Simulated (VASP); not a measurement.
Set up this calculation in VASP 6.6.1, as the native input.

- Task: G0W0 quasiparticle levels
- Functional: PBE
- Potentials or basis: VASP PAW PBE potentials, release 64 (Ga_d_GW, As_GW)
- Cutoff: 500 eV
- k mesh: 4 × 4 × 4
- Occupations: gaussian, width 0.01 eV
- Spin: no spin polarisation
- Dipole correction: no
- GW scheme: G0W0
- GW iterations: 1
- Cutoff of the response function: 80
- Frequency points: 48
- Empty bands: 60
- Further INCAR settings: ALGO = EVGW0; EDIFF = 1e-08; NBANDS = 69

Crystal: GaAs.

```
CELL_PARAMETERS angstrom
0.00000 2.83308 2.83308
2.83308 0.00000 2.83308
2.83308 2.83308 0.00000
ATOMIC_POSITIONS crystal
Ga 0.00000 0.00000 0.00000
As 0.25000 0.25000 0.25000
```

These files were run (other wordings do the same):

POSCAR

```
GaAs
1.0
    0.0000000000      2.8330831910      2.8330831910
    2.8330831910      0.0000000000      2.8330831910
    2.8330831910      2.8330831910      0.0000000000
Ga As
1 1
Direct
    0.0000000000      0.0000000000      0.0000000000
    0.2500000000      0.2500000000      0.2500000000
```

INCAR.step1

```
SYSTEM = GaAs
  PREC = Accurate
  ENCUT = 500
  EDIFF = 1E-8
  ISMEAR = 0
  SIGMA = 0.01
  LREAL = .False.
  LASPH = .True.
  NELM = 100
  ALGO = Normal
  LWAVE = .True.
  LCHARG = .False.
  GGA = PE
```

INCAR.step2

```
SYSTEM = GaAs
  PREC = Accurate
  ENCUT = 500
  EDIFF = 1E-8
  ISMEAR = 0
  SIGMA = 0.01
  LREAL = .False.
  LASPH = .True.
  NELM = 1
  ALGO = Exact
  LWAVE = .True.
  LCHARG = .False.
  GGA = PE
  NBANDS = 69
  LOPTICS = .True.
  ISTART = 1
```

INCAR.step3

```
SYSTEM = GaAs
  PREC = Accurate
  ENCUT = 500
  EDIFF = 1E-8
  ISMEAR = 0
  SIGMA = 0.01
  LREAL = .False.
  LASPH = .True.
  ALGO = EVGW0
  LWAVE = .False.
  LCHARG = .False.
  GGA = PE
  NELMGW = 1
  NBANDS = 69
  ENCUTGW = 80.0
  NOMEGA = 48
  PRECFOCK = Fast
  ISTART = 1
  NBANDSGW = 17
```

KPOINTS

```
Automatic mesh
0
Gamma
  4 4 4
  0 0 0
```

Potentials or basis: VASP PAW PBE potentials, release 64 (Ga_d_GW, As_GW).

Command:

```bash
$ cat potpaw_PBE.64/Ga_d_GW/POTCAR potpaw_PBE.64/As_GW/POTCAR > POTCAR
$ cp INCAR.step1 INCAR
$ mpirun -np 1 vasp_std > vasp.out
$ cp INCAR.step2 INCAR
$ mpirun -np 1 vasp_std > vasp.out
$ cp INCAR.step3 INCAR
$ mpirun -np 1 vasp_std > vasp.out
```

It gave:

```yaml
Band_gap_on_the_k_mesh_mean-field_level: 0.45 eV, direct
Quasiparticle_gap: 1.35 eV
Least_direct_quasiparticle_gap: 1.35 eV
```

Caveat: the k points lie up to 0.48 Å⁻¹ apart; screening cutoff and mesh are small and nothing is extrapolated, so the quasiparticle values aren't converged.

Run time: 4 min on 1 thread of Intel Xeon 8259CL (shared host), peak memory 0.43 GiB.

Follow-up:

The output of the VASP run above holds a warning:

```
Automatic setting of frequency mesh for GW failed. Frequency mesh
properly not suitable for determining QP energies. Consider
increasing number of kpoints.
```

The frequency grid, with NOMEGA = 48 and OMEGAMAX left to VASP, is too coarse for a Kohn–Sham gap of 0.45 eV. The warning speaks of k-points, but it appears when OMEGAMAX/NOMEGA is more than about half the Kohn–Sham gap, and a denser frequency grid ends it on the same k mesh.

So the calculation was run again with these lines in the INCAR, and nothing else changed:

```
NOMEGA = 144
OMEGAMAX = 30
```

The warning no longer appears. A third run, with NOMEGA = 240, tests whether that is enough.

|  | first run | second run | third run |
| --- | --- | --- | --- |
| quasiparticle gap (eV) | 1.35 | 1.35 | 1.33 |

Here the coarse grid did little harm: the three gaps lie within 0.02 eV. That could only be known by checking. The k mesh, the bands and the response cutoff are unchanged, so this says nothing about their convergence.

All runs used VASP 6.6.1, the later ones in a build with local bug fixes that don't change this comparison. The second took 86 s on one core of an Intel Xeon 6975P-C, on a shared host.
